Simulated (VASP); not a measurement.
# NaCl (Fm-3m) in VASP: a series of runs, part 2 of 2

VASP 6.6.1. The steps go on from the part before.

## Step 4: Single point, r2SCAN (strain +5.0%)

POSCAR reads:

```
NaCl
1.0
    0.0000000000      2.9428337719      2.9428337719
    2.9428337719      0.0000000000      2.9428337719
    2.9428337719      2.9428337719      0.0000000000
Na Cl
1 1
Direct
    0.0000000000      0.0000000000      0.0000000000
    0.5000000000      0.5000000000      0.5000000000
```

INCAR.step1 reads:

```
  PREC = Accurate
  ENCUT = 970
  ISMEAR = 0
  SIGMA = 0.01
  LREAL = F
  LASPH = T
  NELM = 120
  NBANDS = 15
  GGA = PE
  ALGO = Normal
  EDIFF = 1E-5
  LWAVE = T
  LCHARG = F
  GGA_COMPAT = F
```

INCAR.step2 reads:

```
  PREC = Accurate
  ENCUT = 970
  EDIFF = 1E-6
  ISMEAR = 0
  SIGMA = 0.01
  LREAL = F
  LASPH = T
  NELM = 120
  ALGO = Normal
  ISIF = 2
  LWAVE = F
  LCHARG = F
  METAGGA = R2SCAN
  LMIXTAU = T
  NBANDS = 15
  ISTART = 1
  GGA_COMPAT = F
```

KPOINTS reads:

```
Automatic mesh
0
Gamma
  8 8 8
```

Potentials or basis: VASP PAW PBE potentials, release 64 (Na_sv, Cl).

Started as:

```
$ cat potpaw_PBE.64/Na_sv/POTCAR potpaw_PBE.64/Cl/POTCAR > POTCAR
$ cp INCAR.step1 INCAR
$ mpirun -np 1 vasp_std > vasp.out
$ cp INCAR.step2 INCAR
$ mpirun -np 1 vasp_std > vasp.out
```

OUTCAR:

```text
PREC = Accurate
   ENCUT = 970
   EDIFF = 1E-6
   ISMEAR = 0
   LREAL = F
   LASPH = T
   NELM = 120
   ISIF = 2
   METAGGA = R2SCAN
   ISTART = 1

 ion  position               nearest neighbor table
   1  0.000  0.000  0.000-
   2  0.500  0.500  0.500-

  LATTYP: Found a face centered cubic cell.
 ALAT       =     5.8856675438

  Lattice vectors:

[... 614 lines left out ...]
     14      14.1438      0.00000
     15      15.1925      0.00000

 [... further k-points ...]

------------------------ aborting loop because EDIFF is reached ----------------------------------------

  FORCE on cell =-STRESS in cart. coord.  units (eV):
  Direction    XX          YY          ZZ          XY          YZ          ZX
  --------------------------------------------------------------------------------------
  -------------------------------------------------------------------------------------
  Total       -0.9979808     -0.9979808     -0.9979808      0.0000000     -0.0000000      0.0000000
  in kB      -31.3693529    -31.3693529    -31.3693529      0.0000000     -0.0000000      0.0000000
  external PRESSURE =     -31.3693529 kB  Pullay stress =       0.0000000 kB

 VOLUME and BASIS-vectors are now :
 -----------------------------------------------------------------------------
  energy-cutoff  :      970.00
  volume of cell :       50.97
      direct lattice vectors                 reciprocal lattice vectors
     0.000000000  2.942833772  2.942833772    -0.169904262  0.169904262  0.169904262
     2.942833772  0.000000000  2.942833772     0.169904262 -0.169904262  0.169904262
     2.942833772  2.942833772  0.000000000     0.169904262  0.169904262 -0.169904262

 POSITION                                       TOTAL-FORCE (eV/Angst)
 -----------------------------------------------------------------------------------
      0.00000      0.00000      0.00000        -0.000000      0.000000     -0.000000
      2.94283      2.94283      2.94283         0.000000     -0.000000      0.000000
 -----------------------------------------------------------------------------------
    total drift:                               -0.000000     -0.000000     -0.000000

  FREE ENERGIE OF THE ION-ELECTRON SYSTEM (eV)
  ---------------------------------------------------
  free  energy   TOTEN  =       -13.7071886295 eV

  energy  without entropy=      -13.7071886295  energy(sigma->0) =      -13.70718863
```

Wall time 3.1 min (1 thread of Intel Xeon Platinum 8488C (Sapphire Rapids), shared host); peak memory 0.3 GiB.

Results:

```yaml
Free_energy: -13.7072 eV
Pressure: -3.1 GPa
Band_gap_on_the_k_mesh: 5.41 eV
```

Caveat: the cell differs from its parent crystal (strain +5.0%); the cell stands under tension; the PAW data sets were made with another functional, which shifts forces and pressure a little.

## Step 5: Single point, HSE06

This run uses another cell than the first one, of 22.02 Å³/atom.

POSCAR reads:

```
NaCl
1.0
    0.0000000000      2.8026988303      2.8026988303
    2.8026988303      0.0000000000      2.8026988303
    2.8026988303      2.8026988303      0.0000000000
Na Cl
1 1
Direct
    0.0000000000      0.0000000000      0.0000000000
    0.5000000000      0.5000000000      0.5000000000
```

INCAR.step1 reads:

```
SYSTEM = NaCl
  PREC = Accurate
  ENCUT = 520
  EDIFF = 1E-5
  ISMEAR = 0
  SIGMA = 0.01
  LREAL = .FALSE.
  LASPH = .TRUE.
  NELM = 60
  ALGO = Normal
  ISIF = 2
  LWAVE = .TRUE.
  GGA = PE
  NBANDS = 14
```

INCAR.step2 reads:

```
SYSTEM = NaCl
  PREC = Accurate
  ENCUT = 520
  EDIFF = 1E-7
  ISMEAR = 0
  SIGMA = 0.01
  LREAL = .FALSE.
  LASPH = .TRUE.
  NELM = 60
  ALGO = Normal
  ISIF = 2
  LWAVE = .FALSE.
  LCHARG = .TRUE.
  GGA = PE
  LHFCALC = .TRUE.
  HFSCREEN = 0.2079
  PRECFOCK = Normal
  LELF = .TRUE.
  LVHAR = .TRUE.
  ISTART = 1
  NBANDS = 14
```

KPOINTS reads:

```
Automatic mesh
0
G
  6 6 6
  0 0 0
```

Potentials or basis: VASP PAW PBE potentials, release 64 (Na_pv, Cl).

Started as:

```
$ cat potpaw_PBE.64/Na_pv/POTCAR potpaw_PBE.64/Cl/POTCAR > POTCAR
$ cp INCAR.step1 INCAR
$ mpirun -np 1 vasp_std > vasp.out
$ cp INCAR.step2 INCAR
$ mpirun -np 1 vasp_std > vasp.out
```

It took 8.9 min on 1 thread of Intel Xeon 6975P-C (Granite Rapids), shared host; peak memory 0.27 GiB.

Results (log left out):

```yaml
Free_energy: -7.8756 eV
Pressure: 0.7 GPa
Band_gap_on_the_k_mesh: 6.55 eV
```

Levels at points of the mesh, in eV from the valence-band top:
```csv
k point,band 5,band 6,band 7,band 8,band 9,band 10
"(0.00, 0.00, 0.00)",0.00,0.00,0.00,6.55,12.64,12.64
"(0.50, 0.00, 0.00)",-2.10,-0.29,-0.29,8.66,12.40,12.55
"(0.50, 0.50, 0.00)",-1.83,-0.66,-0.66,9.05,9.40,13.03
```

Caveat: the PAW data sets were made with another functional, which shifts forces and pressure a little.

## Step 6: The runs side by side

| level | potentials or basis | cell | k mesh | cutoff (eV) | grid for exact exchange (PRECFOCK) | share of exact exchange | screening parameter | mended | gap on the mesh (eV) | pressure (GPa) |
| --- | --- | --- | --- | --- | --- | --- | --- | --- | --- | --- |
| HSE06 | VASP PAW PBE potentials, release 64 (Na_pv, Cl) | a = 4.162 Å, angles 60.0°, 2 atoms | 6 × 6 × 6 | 520 | Normal | 0.25 | 0.2079 1/Å | - | 5.98 | -2.3 |
| r2SCAN | VASP PAW PBE potentials, release 64 (Na_sv, Cl) | a = 4.162 Å, angles 60.0°, 2 atoms | 8 × 8 × 8 | 660 | - | - | - | - | 5.41 | - |
| r2SCAN | VASP PAW PBE potentials, release 64 (Na_sv, Cl) | a = 4.162 Å, angles 60.0°, 2 atoms | 8 × 8 × 8 | 970 | - | - | - | yes | 5.41 | -3.1 |
| HSE06 | VASP PAW PBE potentials, release 64 (Na_pv, Cl) | a = 3.964 Å, angles 60.0°, 2 atoms | 6 × 6 × 6 | 520 | Normal | 0.25 | 0.2079 1/Å | - | 6.55 | 0.7 |

Alike in all rows: task single point; no spin polarisation; smearing gaussian 0.01 eV.

Caveats: the PAW data sets were made with another functional, which shifts forces and pressure a little; the cutoff is under 1.25 times the usual one of these potentials, so pressure, stress and relaxed cells hold a basis-set (Pulay) error (at least some runs); the cell stands under tension (at least some runs).

Absolute energies hang on the potentials; compare differences alone.

A closer look at the VASP input:

A setting needs another look in one of the VASP runs behind these results (NaCl, r2SCAN, 8×8×8 mesh, Na_sv; its input isn't in this part, but step 6 uses its results). ENCUT = 660 eV leaves little margin over the default cutoff (ENMAX) of the Na_sv potential. An incomplete basis shows most in the stress, where it acts as a false pressure (Pulay stress), and so also in a relaxed cell. The usual choice for stresses is about 1.3 times the largest ENMAX.

So the calculation was run again with this line in the INCAR, all else as before:

```
ENCUT = 840
```

|  | first run | second run |
| --- | --- | --- |
| pressure (GPa) | -4.77 | -2.96 |
| gap on the k mesh (eV) | 5.41 | 5.42 |

With the change the pressure rises by 1.81 GPa. As far as this setting goes, the second run's values are the better ones. The other settings and the input cell are as before, and weren't tested.

Both runs used VASP 6.6.1, the later one in a build with local bug fixes that don't change this comparison. The second took 101 s on one core of an Intel Xeon Platinum 8375C, on a shared host.
